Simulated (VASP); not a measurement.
# Y(0001), as cut: electronic structure, part 3 of 3

How does Y(0001) behave as a surface?

VASP 6.6.1; PBE; plane waves and PAW (Y_sv).

So far. Step 2 (Vacuum level and density of states): The vacuum level lies 3.37 eV above the Fermi level at the upper face; both faces agree, as the slab has next to no dipole.

## 5. The slab in a field, field 0.1

Contents of INCAR:

```
SYSTEM = Y
PREC = Normal
ENCUT = 300
EDIFF = 1E-06
NELM = 120
ISMEAR = -1
SIGMA = 0.1
LREAL = .FALSE.
ALGO = Fast
GGA = PE
NBANDS = 34
LORBIT = 11
LWAVE = .FALSE.
LCHARG = .FALSE.
KPAR = 2
IDIPOL = 3
LDIPOL = .TRUE.
DIPOL = 0.5 0.5 0.5
EFIELD = 0.1
LVHAR = .TRUE.
```

Contents of POSCAR:

```
Y
1.0
    3.6500000000      0.0000000000      0.0000000000
    1.8250000000      3.1609927238      0.0000000000
    0.0000000000      0.0000000000     29.4683000000
Y
5
Direct
    0.0000000000      0.0000000000      0.3054129353
    0.6666666667      0.6666666667      0.4027064676
    0.0000000000      0.0000000000      0.5000000000
    0.6666666667      0.6666666667      0.5972935324
    0.0000000000      0.0000000000      0.6945870647
```

Contents of KPOINTS:

```
Automatic mesh
0
Gamma
18 18 1
0 0 0
```

PAW data sets: Y_sv (PBE family, release 64).

Launch:

```bash
mpirun -np 2 vasp_std
```

The program printed:

```text
[... set-up lines as in an earlier step ...]
 entering main loop
       N       E                     dE             d eps       ncg     rms          rms(c)
DAV:   1     0.206519891056E+03    0.20652E+03   -0.22396E+04  3564   0.953E+02
DAV:   2     0.384017022468E+00   -0.20614E+03   -0.20227E+03  2896   0.257E+02
DAV:   3    -0.301239955545E+02   -0.30508E+02   -0.30138E+02  4328   0.503E+01
DAV:   4    -0.340854782298E+02   -0.39615E+01   -0.39407E+01  4304   0.215E+01
[...]
RMM:  12    -0.320954848707E+02    0.10244E+02   -0.24645E+00  3605   0.357E+00    0.192E+01
RMM:  13    -0.326102844341E+02   -0.51480E+00   -0.44714E+00  3561   0.335E+00    0.123E+01
RMM:  14    -0.324737930932E+02    0.13649E+00   -0.19536E+00  3657   0.226E+00    0.132E+01
WARNING in EDDRMM: call to ZHEGV failed, returncode =   8  4     24
RMM:  15    -0.320142399676E+02    0.45955E+00   -0.88166E-01  3925   0.110E+00    0.119E+01
RMM:  16    -0.322231189268E+02   -0.20888E+00   -0.78668E-01  4317   0.803E-01    0.123E+01
RMM:  17    -0.323628815450E+02   -0.13976E+00   -0.63917E-01  4090   0.728E-01    0.124E+01
RMM:  18    -0.315895432458E+02    0.77334E+00   -0.46024E-01  3931   0.111E+00    0.132E+01
[...]
RMM:  35    -0.308728695508E+02   -0.25306E-03   -0.30166E-03  3945   0.577E-02    0.161E-01
RMM:  36    -0.308731559774E+02   -0.28643E-03   -0.29536E-03  3699   0.410E-02    0.108E-01
RMM:  37    -0.308734189000E+02   -0.26292E-03   -0.23333E-03  3567   0.347E-02    0.860E-02
WARNING in EDDRMM: call to ZHEGV failed, returncode =   8  4     17
RMM:  38    -0.308736650997E+02   -0.24620E-03   -0.23867E-03  3059   0.278E-02    0.949E-02
WARNING in EDDRMM: call to ZHEGV failed, returncode =   6  3     22
RMM:  39    -0.308738608006E+02   -0.19570E-03   -0.19483E-03  2784   0.236E-02    0.785E-02
WARNING in EDDRMM: call to ZHEGV failed, returncode =   6  3     26
RMM:  40    -0.308740635955E+02   -0.20279E-03   -0.20064E-03  2471   0.204E-02    0.813E-02
RMM:  41    -0.308742250678E+02   -0.16147E-03   -0.16782E-03  2889   0.231E-02    0.236E-02
WARNING in EDDRMM: call to ZHEGV failed, returncode =   6  3     31
RMM:  42    -0.308744047366E+02   -0.17967E-03   -0.17680E-03  2655   0.201E-02    0.392E-02
RMM:  43    -0.308745524504E+02   -0.14771E-03   -0.14616E-03  2319   0.173E-02    0.395E-02
RMM:  44    -0.308747100807E+02   -0.15763E-03   -0.15269E-03  2189   0.161E-02    0.507E-02
RMM:  45    -0.308748419130E+02   -0.13183E-03   -0.12830E-03  2180   0.154E-02    0.568E-02
WARNING in EDDRMM: call to ZHEGV failed, returncode =   6  3     32
RMM:  46    -0.308749765614E+02   -0.13465E-03   -0.13347E-03  1788   0.143E-02    0.630E-02
RMM:  47    -0.308750851982E+02   -0.10864E-03   -0.11200E-03  1846   0.138E-02    0.598E-02
RMM:  48    -0.308752037286E+02   -0.11853E-03   -0.11698E-03  1878   0.134E-02    0.629E-02
[...]
WARNING in EDDRMM: call to ZHEGV failed, returncode =   8  4     26
RMM:  76    -0.308769255387E+02   -0.48093E-04   -0.47692E-04  1309   0.726E-03    0.148E-02
WARNING in EDDRMM: call to ZHEGV failed, returncode =   8  4     31
WARNING in EDDRMM: call to ZHEGV failed, returncode =   6  3     29
RMM:  77    -0.308769696276E+02   -0.44089E-04   -0.43725E-04  1231   0.704E-03    0.176E-02
RMM:  78    -0.308770165085E+02   -0.46881E-04   -0.46502E-04  1204   0.685E-03    0.204E-02
RMM:  79    -0.308770596259E+02   -0.43117E-04   -0.42781E-04  1180   0.671E-03    0.229E-02
WARNING in EDDRMM: call to ZHEGV failed, returncode =   6  3     28
RMM:  80    -0.308771053747E+02   -0.45749E-04   -0.45420E-04  1143   0.660E-03    0.255E-02
RMM:  81    -0.308771474879E+02   -0.42113E-04   -0.41888E-04  1157   0.649E-03    0.278E-02
RMM:  82    -0.308771922145E+02   -0.44727E-04   -0.44346E-04  1101   0.636E-03    0.311E-02
RMM:  83    -0.308772334719E+02   -0.41257E-04   -0.40955E-04  1077   0.626E-03    0.337E-02
RMM:  84    -0.308772768995E+02   -0.43428E-04   -0.43206E-04  1082   0.618E-03    0.360E-02
WARNING in EDDRMM: call to ZHEGV failed, returncode =   6  3     26
RMM:  85    -0.308773171457E+02   -0.40246E-04   -0.39970E-04  1043   0.609E-03    0.387E-02
WARNING in EDDRMM: call to ZHEGV failed, returncode =   8  4     26
RMM:  86    -0.308773596606E+02   -0.42515E-04   -0.42055E-04  1034   0.599E-03    0.434E-02
RMM:  87    -0.308773988353E+02   -0.39175E-04   -0.38930E-04  1003   0.590E-03    0.457E-02
RMM:  88    -0.308774397095E+02   -0.40874E-04   -0.40807E-04  1035   0.585E-03    0.466E-02
RMM:  89    -0.308774777819E+02   -0.38072E-04   -0.37821E-04  1099   0.585E-03    0.481E-02
RMM:  90    -0.308775172173E+02   -0.39435E-04   -0.39498E-04  1310   0.587E-03    0.482E-02
RMM:  91    -0.308775538506E+02   -0.36633E-04   -0.36647E-04  1068   0.563E-03    0.493E-02
WARNING in EDDRMM: call to ZHEGV failed, returncode =   8  4     28
RMM:  92    -0.308775919784E+02   -0.38128E-04   -0.38170E-04  1010   0.554E-03    0.510E-02
RMM:  93    -0.308776277369E+02   -0.35759E-04   -0.35475E-04   948   0.545E-03    0.538E-02
WARNING in EDDRMM: call to ZHEGV failed, returncode =   6  3     26
RMM:  94    -0.308776647203E+02   -0.36983E-04   -0.36855E-04   943   0.540E-03    0.562E-02
WARNING in EDDRMM: call to ZHEGV failed, returncode =   6  3     26
RMM:  95    -0.308776991626E+02   -0.34442E-04   -0.34295E-04   934   0.535E-03    0.587E-02
RMM:  96    -0.308777343892E+02   -0.35227E-04   -0.35483E-04  1106   0.540E-03    0.588E-02
RMM:  97    -0.308777680772E+02   -0.33688E-04   -0.33103E-04   905   0.522E-03    0.627E-02
RMM:  98    -0.308778024624E+02   -0.34385E-04   -0.34181E-04   905   0.517E-03    0.655E-02
[...]
RMM: 102    -0.308779315863E+02   -0.31695E-04   -0.31620E-04   894   0.501E-03    0.788E-02
RMM: 103    -0.308779612530E+02   -0.29667E-04   -0.29615E-04   850   0.495E-03    0.810E-02
RMM: 104    -0.308779916489E+02   -0.30396E-04   -0.30345E-04   839   0.490E-03    0.832E-02
WARNING in EDDRMM: call to ZHEGV failed, returncode =   6  3     30
RMM: 105    -0.308780201451E+02   -0.28496E-04   -0.28446E-04   844   0.487E-03    0.853E-02
RMM: 106    -0.308780491387E+02   -0.28994E-04   -0.29098E-04   821   0.482E-03    0.872E-02
 hard stop encountered!  aborting job ...
 [... a notice as in an earlier step ...]

 soft stop encountered!  aborting job ...
   1 F= -.30878049E+02 E0= -.30699082E+02  d E =-.357934E+00
 deleting file STOPCAR
```

It took 10 min on 2 MPI ranks of AMD EPYC 7R43, shared host; peak memory 0.49 GiB.

The run was stopped at its time limit, so it gives no result of its own.

## 6. Putting the energies together

This step: slab, PBE; plane waves and PAW (VASP 6.6.1).

Derived from the runs above.

## 7. Summary of results

```json
{
  "work function of the slab": "3.37 eV"
}
```

What this shows: The work function is 3.37 eV at both faces. No atom was relaxed. The cell in the plane was kept as given and was not relaxed here.

## Going back to the run that failed

The run in a field in step 5 didn't reach self-consistency before its time ran out. Late in its longest cycle it stood at:

```text
RMM: 105    -0.308780201451E+02   -0.28496E-04   -0.28446E-04   844   0.487E-03    0.853E-02
RMM: 106    -0.308780491387E+02   -0.28994E-04   -0.29098E-04   821   0.482E-03    0.872E-02
```

The first run and the new tries:

| run | outcome | wall time |
| --- | --- | --- |
| first run | out of time | 10 min |
| the same settings | not converged after 120 cycles | 3.4 min |
| Davidson's method in place of the faster RMM-DIIS and more electronic steps | converged after 66 cycles | 2.3 min |

The first run was on 2 MPI ranks of AMD EPYC 7R43 (Zen 3), shared host. The new runs used another build of VASP 6.6.1, on 4 MPI ranks of AMD EPYC (Zen 3) in a virtual machine, shared host. The input that worked differs from the first in these lines:

```diff
-NELM = 120
+NELM = 400
-ALGO = Fast
+ALGO = Normal
-KPAR = 2
+KPAR = 4
```

KPAR shares the k points among the ranks. Started by `mpirun -np 4 vasp_std`, it ends with:

```text
DAV:  64    -0.308823185243E+02   -0.40294E-05   -0.18908E-06  2028   0.330E-03    0.155E-02
DAV:  65    -0.308823221124E+02   -0.35881E-05   -0.99235E-07  1514   0.270E-03    0.111E-02
DAV:  66    -0.308823228269E+02   -0.71454E-06   -0.22378E-06  1972   0.271E-03
   1 F= -.30882323E+02 E0= -.30698891E+02  d E =-.366863E+00
```

Among its results: energy -30.6989 eV; no gap.

[Lines on the potential files, build, host, timing and source positions are cut from VASP's logs without a mark.]

[Logs are printed without paths, hosts, clocks, repeated set-up lines and the standing remarks that a program may print on its own settings, such as how far it seeks lower states.]

[Hosts, paths, dates, database ids (printed as entryN), source tags and the programs' standing remarks are cut or masked in the printed files.]

[In band tables of VASP the shares of atoms and orbitals are scaled to a sum of 1 inside the atoms' spheres.]

[Runs that stopped without an error message from VASP are left out.]
